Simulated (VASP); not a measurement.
# Quasiparticle energies of Cu2O (Cuprite) in VASP, part 2 of 3

Aim: the quasiparticle gap of Cu2O (Cuprite), and what it costs to get it. The cell has space group Pn-3m. The start is a cell from a database of measured crystal structures.

VASP 6.6.1, plane waves and PAW; the level of theory is named at each step.

So far, gap on the k-mesh (eV): step 3 (empty bands) 0.542.

The database entry behind the starting cell differs from later determinations by our own check (0.1 to 0.3 % short, probably kX units), so it need not match the best structure at ambient conditions.

## (4) G0W0, ENCUTGW 80, bands in the sums 128

This step: G0W0 on LDA, no spin polarisation; plane waves and PAW (Cu_GW, O_GW) (VASP 6.6.1).

One pass of GW corrects the levels to first order, with G and W from the starting orbitals.

Input file INCAR:

```
SYSTEM = Cu2O
PREC = Accurate
ENCUT = 440
ISMEAR = 0
SIGMA = 0.01
LREAL = .FALSE.
GGA = CA
NBANDS = 128
LASPH = .TRUE.
ALGO = EVGW0
NELMGW = 1
ENCUTGW = 80
NOMEGA = 48
PRECFOCK = Fast
NBANDSGW = 40
LWAVE = .FALSE.
LCHARG = .FALSE.
```

Input file POSCAR:

```
Cu2O
1.0
    4.2600000000      0.0000000000      0.0000000000
    0.0000000000      4.2600000000      0.0000000000
    0.0000000000      0.0000000000      4.2600000000
Cu O
4 2
Direct
    0.2500000000      0.2500000000      0.2500000000
    0.2500000000      0.7500000000      0.7500000000
    0.7500000000      0.7500000000      0.2500000000
    0.7500000000      0.2500000000      0.7500000000
    0.0000000000      0.0000000000      0.0000000000
    0.5000000000      0.5000000000      0.5000000000
```

Input file KPOINTS:

```
Automatic mesh
0
Gamma
4 4 4
0 0 0
```

PAW data sets: Cu_GW and O_GW (LDA family, release 64).

On the command line:

```console
mpirun -np 8 vasp_std
```

What it wrote:

```text
[banner, memory and clock lines left out]
running    8 mpi-ranks, on    1 nodes
 distrk:  each k-point on    8 cores,    1 groups
 distr:  one band on    1 cores,    8 groups

 POSCAR found type information on POSCAR CuO
 POSCAR found :  2 types and       6 ions
 [... a notice as in an earlier step ...]

|                                                                             |
|           W    W    AA    RRRRR   N    N  II  N    N   GGGG   !!!           |
|           W    W   A  A   R    R  NN   N  II  NN   N  G    G  !!!           |
|           W    W  A    A  R    R  N N  N  II  N N  N  G       !!!           |
|           W WW W  AAAAAA  RRRRR   N  N N  II  N  N N  G  GGG   !            |
|           WW  WW  A    A  R   R   N   NN  II  N   NN  G    G                |
|           W    W  A    A  R    R  N    N  II  N    N   GGGG   !!!           |
|                                                                             |
|     The default for ENCUTGWSOFT is different in this version of VASP.       |
|     please manually set ENCUTGWSOFT =80 in the INCAR file.                  |
|                                                                             |

 LDA part: xc-table for (Slater(with rela. corr.)+CA(PZ))
 , standard interpolation
 found WAVECAR, reading the header
 POSCAR, INCAR and KPOINTS ok, starting setup
 FFT: planning ... GRIDC
 FFT: planning ... GRID_SOFT
 FFT: planning ... GRID
 reading WAVECAR
 the WAVECAR file was read successfully
 initial charge from wavefunction
 available memory per node:     91.92 GB, setting MAXMEM to     94126

 The Fermi energy was updated, please check that it is located mid-gap
 values below the HOMO (VB) or above the LUMO (CB) will cause erroneous energies
 E-fermi :   3.3256

 calculate exact exchange contribution
 the WAVEDER file was read successfully
|                                                                             |
|           W    W    AA    RRRRR   N    N  II  N    N   GGGG   !!!           |
|           W    W   A  A   R    R  NN   N  II  NN   N  G    G  !!!           |
|           W    W  A    A  R    R  N N  N  II  N N  N  G       !!!           |
|           W WW W  AAAAAA  RRRRR   N  N N  II  N  N N  G  GGG   !            |
|           WW  WW  A    A  R   R   N   NN  II  N   NN  G    G                |
|           W    W  A    A  R    R  N    N  II  N    N   GGGG   !!!           |
|                                                                             |
|     Automatic setting of frequency mesh for GW failed. Frequency mesh       |
|     properly not suitable for determining QP energies. Consider             |
|     increasing number of kpoints.                                           |
|                                                                             |

energies w=
    0.000    0.000    0.299    0.000    0.597    0.000    0.893    0.000
    1.185    0.000    1.473    0.000    1.756    0.000    2.034    0.000
    2.307    0.000    2.575    0.000    2.838    0.000    3.096    0.000
    3.351    0.000    3.603    0.000    3.853    0.000    4.101    0.000
    4.350    0.000    4.599    0.000    4.850    0.000    5.104    0.000
    5.362    0.000    5.627    0.000    5.899    0.000    6.181    0.000
    6.473    0.000    6.780    0.000    7.104    0.000    7.446    0.000
    7.814    0.000    8.209    0.000    8.638    0.000    9.109    0.000
    9.629    0.000   10.211    0.000   10.868    0.000   11.619    0.000
   12.490    0.000   13.515    0.000   14.741    0.000   16.240    0.000
   18.114    0.000   20.529    0.000   23.757    0.000   28.288    0.000
   35.096    0.000   46.439    0.000   69.009    0.000  135.338    0.000
 responsefunction array rank=     136
 LDA part: xc-table for (Slater(with rela. corr.)+CA(PZ))
 , standard interpolation

 min. memory requirement per mpi rank    145.5 MB, per node   1164.4 MB

 allocating   6 responsefunctions rank=   136
 shmem allocating  48 responsefunctions rank=   136
 response function shared by NCSHMEM nodes    1
 Doing            6  frequencies on each core in blocks of           48
NQ=   1    0.0000    0.0000    0.0000,
|.........|.........|.........|.........|.........|.........|.........|.........
 performed        460000 updates of chi_q(r,r)
[... 15 lines left out ...]
 performed       3755000 updates of chi_q(r,r)
 total number of BLAS operations        472.93 Gflops
NQ=   6    0.5000    0.5000    0.0000,
|.........|.........|.........|.........|.........|.........|.........|.........
 performed       4359000 updates of chi_q(r,r)
 total number of BLAS operations        562.32 Gflops
NQ=   7    0.2500    0.2500    0.2500,
|.........|.........|.........|.........|.........|.........|.........|.........
 performed       5024000 updates of chi_q(r,r)
 total number of BLAS operations        640.28 Gflops
NQ=   8    0.5000    0.2500    0.2500,
|.........|.........|.........|.........|.........|.........|.........|.........
 performed       5955000 updates of chi_q(r,r)
 total number of BLAS operations        758.64 Gflops
NQ=   9    0.5000    0.5000    0.2500,
|.........|.........|.........|.........|.........|.........|.........|.........
 performed       6702000 updates of chi_q(r,r)
 total number of BLAS operations        862.83 Gflops
NQ=  10    0.5000    0.5000    0.5000,
|.........|.........|.........|.........|.........|.........|.........|.........
 performed       7162000 updates of chi_q(r,r)
 total number of BLAS operations        931.02 Gflops
 resolving degeneracies of screened two electron integrals

 calculate QP shifts <psi_nk| G(iteration)W_0 |psi_nk>: iteration 1
 entering main loop
```

The job ended after 4.7 min (8 MPI ranks of AMD EPYC 7R43, shared host; peak memory 1.4 GiB; 37 min of CPU time).

Parts of OUTCAR (step 4):

```text
 Found     10 irreducible k-points:

   k-points           NKPTS =     10   k-points in BZ     NKDIM =     64   number of bands    NBANDS=    128

   NELECT =      56.0000    total number of electrons

 E-fermi :   3.3256

 QP shifts <psi_nk| G(iteration)W_0 |psi_nk>: iteration 1
 for sc-GW calculations column KS-energies equals QP-energies in previous step
 and V_xc(KS)=  KS-energies - (<T + V_ion + V_H > + <T+V_H+V_ion>^1  + <V_x>^1)
 k-point   1 :       0.0000    0.0000    0.0000
  band No.  KS-energies  QP-energies   sigma(KS)   V_xc(KS)     V^pw_x(r,r')   Z            occupation Imag(sigma)
    ...
     25       1.4908       1.0301     -20.9742     -20.2119     -29.7160       0.6043       2.0000       0.3099
     26       3.0544       2.8290     -20.2300     -19.8901     -26.2759       0.6632       2.0000       0.1916
     27       3.0544       2.8290     -20.2300     -19.8901     -26.2759       0.6632       2.0000       0.1916
     28       3.0544       2.8290     -20.2300     -19.8901     -26.2759       0.6632       2.0000       0.1916
     29       3.5967       4.3405     -17.9413     -19.0304     -16.7010       0.6830       0.0000      -0.0483
     30       4.2718       4.7184      -8.8853      -9.4638      -5.5279       0.7720       0.0000      -0.0864
     31       4.2718       4.7184      -8.8853      -9.4638      -5.5279       0.7720       0.0000      -0.0864
     32      10.9320      12.1228     -13.4904     -15.1032      -8.0873       0.7383       0.0000      -0.5694
    ...

 k-point   2 :       0.2500    0.0000    0.0000
  band No.  KS-energies  QP-energies   sigma(KS)   V_xc(KS)     V^pw_x(r,r')   Z            occupation Imag(sigma)
    ...
     25       1.5067       1.0998     -20.9334     -20.2568     -29.7055       0.6014       2.0000       0.3286
     26       1.6900       1.3940     -17.1260     -16.6687     -23.1147       0.6472       2.0000       0.2427
     27       2.9014       2.6998     -20.1135     -19.8085     -26.1685       0.6607       2.0000       0.1963
     28       2.9014       2.6998     -20.1135     -19.8085     -26.1685       0.6607       2.0000       0.1963
     29       4.1271       4.9038     -17.6190     -18.7443     -15.9173       0.6902       0.0000      -0.0697
     30       5.1901       5.6137     -10.0372     -10.5963      -6.9214       0.7577       0.0000      -0.0902
     31       5.6454       6.2890     -14.7205     -15.6194     -12.4160       0.7160       0.0000      -0.0968
     32      10.0183      10.5458     -10.1138     -10.8196      -5.3628       0.7475       0.0000      -0.3518
    ...

 k-point   3 :       0.5000    0.0000    0.0000
  band No.  KS-energies  QP-energies   sigma(KS)   V_xc(KS)     V^pw_x(r,r')   Z            occupation Imag(sigma)
    ...
     25       1.8706       1.4974     -21.1230     -20.5228     -29.3216       0.6217       2.0000       0.2859
     26       1.8706       1.4974     -21.1230     -20.5228     -29.3216       0.6217       2.0000       0.2859
     27       2.6457       2.5065     -19.7871     -19.5747     -25.7192       0.6554       2.0000       0.2027
     28       2.6457       2.5065     -19.7871     -19.5747     -25.7192       0.6554       2.0000       0.2027
     29       5.3249       6.1343     -17.0396     -18.2070     -14.6848       0.6933       0.0000      -0.1058
     30       5.3249       6.1343     -17.0396     -18.2070     -14.6848       0.6933       0.0000      -0.1058
     31       7.2700       7.7291     -10.4955     -11.1163      -6.7464       0.7395       0.0000      -0.1534
     32       7.2700       7.7291     -10.4955     -11.1163      -6.7464       0.7395       0.0000      -0.1534
    ...

[... 8 parts as in an earlier step ...]

[... 5 further parts left out ...]
```

Numbers from this step:

```yaml
quasiparticle_gap_on_the_mesh: 1.511 eV
smallest_direct_quasiparticle_gap_on_the_mesh: 1.511 eV
gap_of_the_starting_orbitals_on_the_mesh: 0.5423 eV
```

GW takes the gap from 0.542 to 1.511 eV. The value holds for 128 bands, ENCUTGW = 80 eV and this mesh, and isn't shown to be converged in them. VASP warns that the automatic setting of its frequency mesh failed and advises more k points, so the value is in doubt.

## (5) Empty bands

This step: LDA, no spin polarisation; plane waves and PAW (Cu_GW, O_GW) (VASP 6.6.1).

The empty bands are made again, for the run that follows.

Input file INCAR:

```
SYSTEM = Cu2O
PREC = Accurate
ENCUT = 440
ISMEAR = 0
SIGMA = 0.01
LREAL = .FALSE.
GGA = CA
NBANDS = 208
LASPH = .TRUE.
ALGO = Exact
NELM = 1
LWAVE = .TRUE.
LCHARG = .FALSE.
LOPTICS = .TRUE.
NEDOS = 1000
CSHIFT = 0.1
```

POSCAR is that of step 4.

KPOINTS is that of step 4.

On the command line:

```console
mpirun -np 8 vasp_std
```

What it wrote:

```text
[banner, memory and clock lines left out]
running    8 mpi-ranks, on    1 nodes
[...]
[... a notice as in an earlier step ...]

 LDA part: xc-table for (Slater(with rela. corr.)+CA(PZ))
 , standard interpolation
 found WAVECAR, reading the header
  number of bands has changed, file:    34 present:   208
  trying to continue reading WAVECAR, but it might fail
 POSCAR, INCAR and KPOINTS ok, starting setup
[...]
reading WAVECAR
 random initialization beyond band           34
 the WAVECAR file was read successfully
 initial charge from wavefunction
 entering main loop
       N       E                     dE             d eps       ncg     rms          rms(c)
DIA:   1    -0.326294495038E+02   -0.32629E+02    0.00000E+00     0   0.000E+00
   1 F= -.32629450E+02 E0= -.32629450E+02  d E =-.167830E-20
 writing wavefunctions
 optical routines
 imaginary and real dielectric function
 recalculating local potential from charge density
 direction            1
 direction            2
 direction            3
```

Run time: 48 s. Hardware: 8 MPI ranks; peak memory 1.6 GiB; 6.3 min of CPU time.

OUTCAR, selected parts (step 5):

```text
  Total       -4.9753189     -4.9753189     -4.9753189      0.0000000     -0.0000000     -0.0000000
  in kB     -103.1104556   -103.1104556   -103.1104556      0.0000000     -0.0000000     -0.0000000
  external PRESSURE =    -103.1104556 kB  Pullay stress =       0.0000000 kB

 POSITION                                       TOTAL-FORCE (eV/Angst)
 -----------------------------------------------------------------------------------
      1.06500      1.06500      1.06500         0.000000      0.000000     -0.000000
      1.06500      3.19500      3.19500        -0.000000      0.000000     -0.000000
      3.19500      3.19500      1.06500         0.000000     -0.000000      0.000000
      3.19500      1.06500      3.19500        -0.000000     -0.000000     -0.000000
      0.00000      0.00000      0.00000         0.000000     -0.000000     -0.000000
      2.13000      2.13000      2.13000         0.000000      0.000000     -0.000000
 -----------------------------------------------------------------------------------
    total drift:                                0.000000      0.000000      0.000000

  FREE ENERGIE OF THE ION-ELECTRON SYSTEM (eV)
  ---------------------------------------------------
  free  energy   TOTEN  =       -32.6294495038 eV

  energy  without entropy=      -32.6294495038  energy(sigma->0) =      -32.62944950

[... 1 part as in an earlier step ...]

[... 2 further parts left out ...]
[key lines of the parts left out:]
E-fermi :   3.1173
```

WAVECAR now holds 208 bands for 56 electrons.

## (6) G0W0, ENCUTGW 110, bands in the sums 208

This step: G0W0 on LDA, no spin polarisation; plane waves and PAW (Cu_GW, O_GW) (VASP 6.6.1).

ENCUTGW rises to 110 eV and the bands with it, to about the number of plane waves under that cutoff.

Input file INCAR:

```
SYSTEM = Cu2O
PREC = Accurate
ENCUT = 440
ISMEAR = 0
SIGMA = 0.01
LREAL = .FALSE.
GGA = CA
NBANDS = 208
LASPH = .TRUE.
ALGO = EVGW0
NELMGW = 1
ENCUTGW = 110
NOMEGA = 48
PRECFOCK = Fast
NBANDSGW = 40
LWAVE = .FALSE.
LCHARG = .FALSE.
```

POSCAR is that of step 5.

KPOINTS is that of step 5.

On the command line:

```console
mpirun -np 8 vasp_std
```

What it wrote:

```text
[banner, memory and clock lines left out]
running    8 mpi-ranks, on    1 nodes
[...]
[... a notice as in an earlier step ...]

|                                                                             |
|           W    W    AA    RRRRR   N    N  II  N    N   GGGG   !!!           |
|           W    W   A  A   R    R  NN   N  II  NN   N  G    G  !!!           |
|           W    W  A    A  R    R  N N  N  II  N N  N  G       !!!           |
|           W WW W  AAAAAA  RRRRR   N  N N  II  N  N N  G  GGG   !            |
|           WW  WW  A    A  R   R   N   NN  II  N   NN  G    G                |
|           W    W  A    A  R    R  N    N  II  N    N   GGGG   !!!           |
|                                                                             |
|     The default for ENCUTGWSOFT is different in this version of VASP.       |
|     please manually set ENCUTGWSOFT =110 in the INCAR file.                 |
|                                                                             |

[...]
total number of BLAS operations       2181.37 Gflops
NQ=   6    0.5000    0.5000    0.0000,
|.........|.........|.........|.........|.........|.........|.........|.........
 performed       7462000 updates of chi_q(r,r)
 total number of BLAS operations       2502.37 Gflops
NQ=   7    0.2500    0.2500    0.2500,
|.........|.........|.........|.........|.........|.........|.........|.........
 performed       8606000 updates of chi_q(r,r)
 total number of BLAS operations       2887.09 Gflops
NQ=   8    0.5000    0.2500    0.2500,
|.........|.........|.........|.........|.........|.........|.........|.........
 performed      10182000 updates of chi_q(r,r)
 total number of BLAS operations       3401.86 Gflops
NQ=   9    0.5000    0.5000    0.2500,
|.........|.........|.........|.........|.........|.........|.........|.........
 performed      11459000 updates of chi_q(r,r)
 total number of BLAS operations       3827.16 Gflops
NQ=  10    0.5000    0.5000    0.5000,
|.........|.........|.........|.........|.........|.........|.........|.........
 performed      12270000 updates of chi_q(r,r)
 total number of BLAS operations       4108.03 Gflops
 resolving degeneracies of screened two electron integrals

 calculate QP shifts <psi_nk| G(iteration)W_0 |psi_nk>: iteration 1
 entering main loop
[key lines of the parts left out:]
E-fermi :   3.3256
```

Run time: 7.3 min. Hardware: 8 MPI ranks; peak memory 1.8 GiB; 58 min of CPU time.

From OUTCAR (step 6):

```text
 QP shifts <psi_nk| G(iteration)W_0 |psi_nk>: iteration 1
 for sc-GW calculations column KS-energies equals QP-energies in previous step
 and V_xc(KS)=  KS-energies - (<T + V_ion + V_H > + <T+V_H+V_ion>^1  + <V_x>^1)
 k-point   1 :       0.0000    0.0000    0.0000
  band No.  KS-energies  QP-energies   sigma(KS)   V_xc(KS)     V^pw_x(r,r')   Z            occupation Imag(sigma)
    ...
     25       1.4908       1.1532     -20.7717     -20.2119     -29.7160       0.6030       2.0000       0.2696
     26       3.0544       2.8836     -20.1487     -19.8901     -26.2759       0.6606       2.0000       0.1645
     27       3.0544       2.8836     -20.1487     -19.8901     -26.2759       0.6606       2.0000       0.1645
     28       3.0544       2.8836     -20.1487     -19.8901     -26.2759       0.6606       2.0000       0.1645
     29       3.5967       4.3602     -17.9067     -19.0304     -16.7010       0.6794       0.0000      -0.0705
     30       4.2718       4.6124      -9.0233      -9.4638      -5.5279       0.7732       0.0000      -0.0897
     31       4.2718       4.6124      -9.0233      -9.4638      -5.5279       0.7732       0.0000      -0.0897
     32      10.9320      12.0010     -13.6535     -15.1032      -8.0873       0.7374       0.0000      -0.5420
    ...

[... 1 part as in an earlier step ...]

[... 2 further parts left out ...]
[key lines of the parts left out:]
E-fermi :   3.3256
```

The gap is now 1.477 eV, -35 meV against the GW run before. VASP warns that the automatic setting of its frequency mesh failed and advises more k points, so the value is in doubt.

## Correction: the frequency grid was too coarse

One thing was left open. The log of the run of step 6 says:

```text
|     Automatic setting of frequency mesh for GW failed. Frequency mesh       |
|     properly not suitable for determining QP energies. Consider             |
|     increasing number of kpoints.                                           |
```

With NOMEGA = 48 and the range left to VASP, the grid reaches 137 eV, and near 10 eV its points lie 0.58 eV apart. Its first step, 0.30 eV, is too large beside a starting gap of 0.54 eV. The warning suggests more k points, but the grid itself can be refined on the same mesh. Unless CSHIFT is set, fewer frequencies also mean a wider broadening of the response, and a wide broadening shifts the quasiparticle levels.

The cure is more frequencies, with the end of the grid's dense part (OMEGAMAX) set by hand. CSHIFT is fixed as well, or the broadening would change with every grid. After a fresh ground state and empty bands, the GW step runs with these changes:

```diff
-NOMEGA = 48
+NOMEGA = 384
+MAXMEM = 1400
+OMEGAMAX = 30
+CSHIFT = 0.2
```

MAXMEM only caps each rank's memory. Started by `mpirun -np 16 vasp_std`, it gives these band edges in OUTCAR:

```text
 k-point   1 :       0.0000    0.0000    0.0000
  band No.  KS-energies  QP-energies   sigma(KS)   V_xc(KS)     V^pw_x(r,r')   Z            occupation Imag(sigma)
    ...
     28       3.0543       2.9081     -20.1132     -19.8904     -26.2760       0.6563       2.0000       0.0610
     29       3.5967       4.3416     -17.9257     -19.0306     -16.7010       0.6742       0.0000      -0.0442
```

All runs of the test:

| run | NOMEGA | OMEGAMAX (eV) | CSHIFT (eV) | spacing near 10 eV (eV) | grid warning | gap (eV) | wall time |
| --- | --- | --- | --- | --- | --- | --- | --- |
| first run | 48 | default | default | 0.58 | yes | 1.477 | 7.3 min |
| the same again | 48 | default | default | 0.58 | yes | 1.477 | 92 s |
| test | 192 | 30 | 0.4 | 0.21 | no | 1.466 | 97 s |
| test | 192 | 30 | 0.2 | 0.21 | no | 1.433 | 97 s |
| rerun | 384 | 30 | 0.2 | 0.14 | no | 1.433 | 1.9 min |
| test | 384 | 30 | 0.1 | 0.14 | no | 1.423 | 1.9 min |

Doubling the grid from 192 to 384 points moves the gap by under 1 meV, and the warning is gone. Halving the broadening from 0.4 to 0.2 eV moves it by 33 meV, and halving it again by 10 meV. That leaves about 0.03 eV of doubt from the frequency integration. The first run was on 8 MPI ranks of AMD EPYC 7R43 (Zen 3), shared host. The new runs used another build of VASP 6.6.1, on 16 MPI ranks of AMD EPYC (Zen 5) in a virtual machine, shared host.

Each of these GW runs was repeated in this way:

| run | first gap (eV) | rerun (eV) | change (eV) | NOMEGA | last doubling (eV) | wall time, on various hosts |
| --- | --- | --- | --- | --- | --- | --- |
| G0W0 on LDA, 128 bands, ENCUTGW 80 eV (step 4) | 1.511 | 1.472 | -0.040 | 48 → 384 | 0.000 | 4.7 min (8 ranks) → 5.9 min (8 ranks) |
| G0W0 on LDA, 208 bands, ENCUTGW 110 eV (step 6) | 1.477 | 1.433 | -0.043 | 48 → 384 | 0.000 | 7.3 min (8 ranks) → 1.9 min (16 ranks) |

The coarse grids put every gap about 0.04 eV too high. The reruns' values replace them. Differences between these gaps change by up to 0.004 eV. Anything else that rests on VASP's first quasiparticle levels still carries the first grid's error. Convergence in the bands, the response cutoff and the k mesh is a separate matter, which this test doesn't settle.

[end of part 2 of 3]

[Lines on the potential files, build, host, timing and source positions are cut from VASP's logs without a mark.]

[Logs are printed without paths, hosts, clocks, repeated set-up lines and the standing remarks that a program may print on its own settings, such as how far it seeks lower states.]

[Hosts, paths, dates, database ids (printed as entryN), source tags and the programs' standing remarks are cut or masked in the printed files.]

[Pressures printed for these runs are not shown converged in the cutoff: they can be off by several GPa and have the wrong sign.]

[In band tables of VASP the shares of atoms and orbitals are scaled to a sum of 1 inside the atoms' spheres.]
